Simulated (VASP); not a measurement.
Crystal: CaZrN2.

```
Ca Zr N
1.0
     3.26671    0.05633    0.01296
    -1.58457    2.79574   -0.02142
     0.04436   -0.05908   11.08477
Ca Zr N
2 2 4
Direct
  0.31663 0.56723 0.74197
  0.65830 0.34529 0.23603
  0.01028 0.96872 0.00046
  0.07255 0.06434 0.49226
  0.36133 0.61844 0.10933
  0.64267 0.33224 0.90124
  0.60752 0.29630 0.61124
  0.34073 0.63236 0.38792
```

The cell was built by a generator and needn't be a form met in nature.

| Property | Result |
| --- | --- |
| Program | VASP 6.6.1 |
| Task | relaxation of cell and atoms |
| Functional | PBE |
| Potentials or basis | VASP PAW PBE potentials, release 64 (Ca_sv, Zr_sv, N) |
| Cutoff | 520 eV |
| k mesh | 6 × 6 × 2 |
| Occupations | gaussian, width 0.05 eV |
| Spin | no spin polarisation |

At the start: pressure 16.2 GPa; volume 12.78 Å³/atom.

Q: How do energy, volume and symmetry change on relaxing?

A: Over 19 steps the energy falls by 183.7 meV/atom and the volume is 13.43 Å³/atom (+5.1 %); space group P6_3/mmc (No. 194, to 0.05 Å).

The path:
```
step  energy change (eV)  largest force (eV/Å)  pressure (GPa)  volume (Å³)
   1              0.0000                2.6053           16.15       102.22
   2             -0.3990                1.2445          -17.00       122.42
   3             -1.0007                1.1308           -5.53       112.64
   4             -1.0015                1.1502           -5.14       112.34
   5             -1.3119                0.6434           -0.07       108.43
   6             -1.3341                0.6766            2.23       107.04
   7             -1.4076                0.3237           -0.62       108.26
   8             -1.4084                0.3135           -0.92       108.41
   9             -1.4331                0.2701            0.26       107.47
  10             -1.4377                0.3073            1.24       106.77
  11             -1.4532                0.1922            0.40       107.13
  12             -1.4586                0.2193           -0.39       107.51
  13             -1.4656                0.1434            0.17       107.25
  14             -1.4661                0.1110            0.40       107.15
  15             -1.4677                0.0747           -0.12       107.51
  16             -1.4678                0.0789           -0.27       107.61
  17             -1.4689                0.0492           -0.10       107.51
  18             -1.4692                0.0586            0.07       107.43
  19             -1.4697                0.0281           -0.06       107.47
```

Final structure:
```xyz
8
Lattice="3.3108 0.0014 0.0007 -1.6548 2.8654 -0.0010 0.0012 -0.0017 11.3257" Properties=species:S:1:pos:R:3 pbc="T T T"
Ca    0.0420    1.8478    8.4680
Ca    1.6968    0.8929    2.8024
Zr    1.6962    2.7924   11.2985
Zr   -1.6159    2.8113    5.6338
N     0.0404    1.8467    1.1759
N     1.6964    0.8892   10.0940
N     1.6984    0.8944    6.8413
N     0.0432    1.8488    4.4282
```

The PBE cell relaxation behind this (8 atoms in its input) took 27 min (wall time) on one MPI rank of Intel Xeon Platinum 8259CL (Skylake/Cascade Lake). The command was `mpirun -np 1 vasp_std > vasp.out`. The host was shared with other jobs, which can slow a run.

Follow-up:

The output of the VASP run above holds a warning:

```
You have a (more or less) 'small supercell' and for smaller cells
it is recommended to use the reciprocal-space projection scheme!
The real-space optimization is not efficient for small cells and it
is also less accurate ...
Therefore, set LREAL=.FALSE. in the INCAR file.
```

LREAL = Auto evaluates the projectors on a real-space grid. That approximation is meant to save time in large cells, and LREAL = .FALSE. avoids its error.

So the calculation was run again with this line in the INCAR, all else as before:

```
LREAL = .FALSE.
```

The warning no longer appears.

|  | first run | second run |
| --- | --- | --- |
| relaxed volume per atom (Å³) | 13.43 | 13.42 |
| relaxed length of the first cell vector (Å) | 3.311 | 3.310 |
| relaxed length of the third cell vector (Å) | 11.326 | 11.323 |

Here the values hardly move, which could only be known by checking.

Both runs used VASP 6.6.1, the later one in a build with local bug fixes. The second took 11 min on one core of an Intel Xeon 6975P-C, on a shared host.
